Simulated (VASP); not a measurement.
The system is Ge2As3.

```
Ge As
1.0
     3.87325    0.00000    0.00000
     0.00000    3.87325    0.00000
     0.00000    0.00000    8.46640
Ge As
2 3
Direct
  0.00000 0.50000 0.50000
  0.50000 0.00000 0.50000
  0.50000 0.50000 0.00000
  0.00000 0.00000 0.84202
  0.00000 0.00000 0.15798
```

The cell was generated, and may not be a known phase.

* Program: VASP 6.6.1
* Task: relaxation of cell and atoms
* Functional: PBE
* Potentials or basis: VASP PAW PBE potentials, release 64 (Ge_d, As)
* Cutoff: 600 eV
* k mesh: 4 × 4 × 2
* Occupations: gaussian, width 0.1 eV
* Spin: no spin polarisation

At the start: pressure -7.9 GPa; volume 25.40 Å³/atom.

Task: Where does the relaxation end?

Result: Over 7 steps the energy falls by 126.1 meV/atom and the volume is 21.04 Å³/atom (-17.2 %); space group P4/mmm (No. 123, to 0.1 Å) before and after.

Step by step:
| step | energy change (eV) | largest force (eV/Å) | pressure (GPa) | volume (Å³) |
| --- | --- | --- | --- | --- |
| 1 | 0.0000 | 0.6530 | -7.94 | 127.01 |
| 2 | -0.5449 | 0.7750 | 1.70 | 105.25 |
| 3 | -0.5621 | 0.4919 | -0.22 | 108.08 |
| 4 | -0.5910 | 0.3833 | -0.31 | 107.04 |
| 5 | -0.6298 | 0.0416 | 0.40 | 103.94 |
| 6 | -0.6302 | 0.0037 | 0.32 | 104.26 |
| 7 | -0.6305 | 0.0206 | -0.23 | 105.19 |

Final structure:
```cif
data_structure
_symmetry_space_group_name_H-M 'P 1'
_symmetry_Int_Tables_number 1
_cell_length_a 3.6895
_cell_length_b 3.6895
_cell_length_c 7.7279
_cell_angle_alpha 90.000
_cell_angle_beta 90.000
_cell_angle_gamma 90.000
_cell_volume 105.19
loop_
_atom_site_label
_atom_site_type_symbol
_atom_site_fract_x
_atom_site_fract_y
_atom_site_fract_z
_atom_site_occupancy
Ge1 Ge 0.00000 0.50000 0.50000 1
Ge2 Ge 0.50000 0.00000 0.50000 1
As1 As 0.50000 0.50000 0.00000 1
As2 As 0.00000 0.00000 0.83488 1
As3 As 0.00000 0.00000 0.16512 1
```

Caveat: the k points lie up to 0.43 Å⁻¹ apart in the final cell; the volume moved by over 15 % at a fixed basis, so the end points are rough; the highest band isn't always empty, so the run may have too few bands.

Run time: the PBE cell relaxation behind this (5 atoms in its input) needed 2.1 min on one MPI rank of AMD EPYC 9R45 (Zen 5). Launch command: `mpirun -np 1 vasp_std > vasp.out`. The host was shared with other jobs.

Refining the calculation:

The output of the VASP run above holds a warning:

```
Your highest band is occupied at some k-points! Unless you are
performing a calculation for an insulator or semiconductor, without
unoccupied bands, you have included TOO FEW BANDS!! Please increase
the parameter NBANDS in file INCAR to ensure that the highest band
is unoccupied at all k-points. It is always recommended to include
a few unoccupied bands to accelerate the convergence of
molecular-dynamics runs (even for insulators or semiconductors),
since the presence of unoccupied bands improves wavefunction
prediction and helps to suppress 'band-crossings'.
```

With 25 bands the highest one wasn't always empty. A run without an empty band can't tell whether further states should be occupied, and if they should, its results are off.

The run was repeated with this line in the INCAR, and nothing else changed:

```
NBANDS = 35
```

The warning no longer appears.

|  | first run | second run |
| --- | --- | --- |
| relaxed volume per atom (Å³) | 21.04 | 20.94 |
| relaxed length of the first cell vector (Å) | 3.689 | 3.681 |
| relaxed length of the third cell vector (Å) | 7.728 | 7.728 |

Here the values hardly move, which could only be known by checking.

Both runs used VASP 6.6.1, the later one in a build with local bug fixes. The second took 203 s on one core of an Intel Xeon 6975P-C, on a shared host.
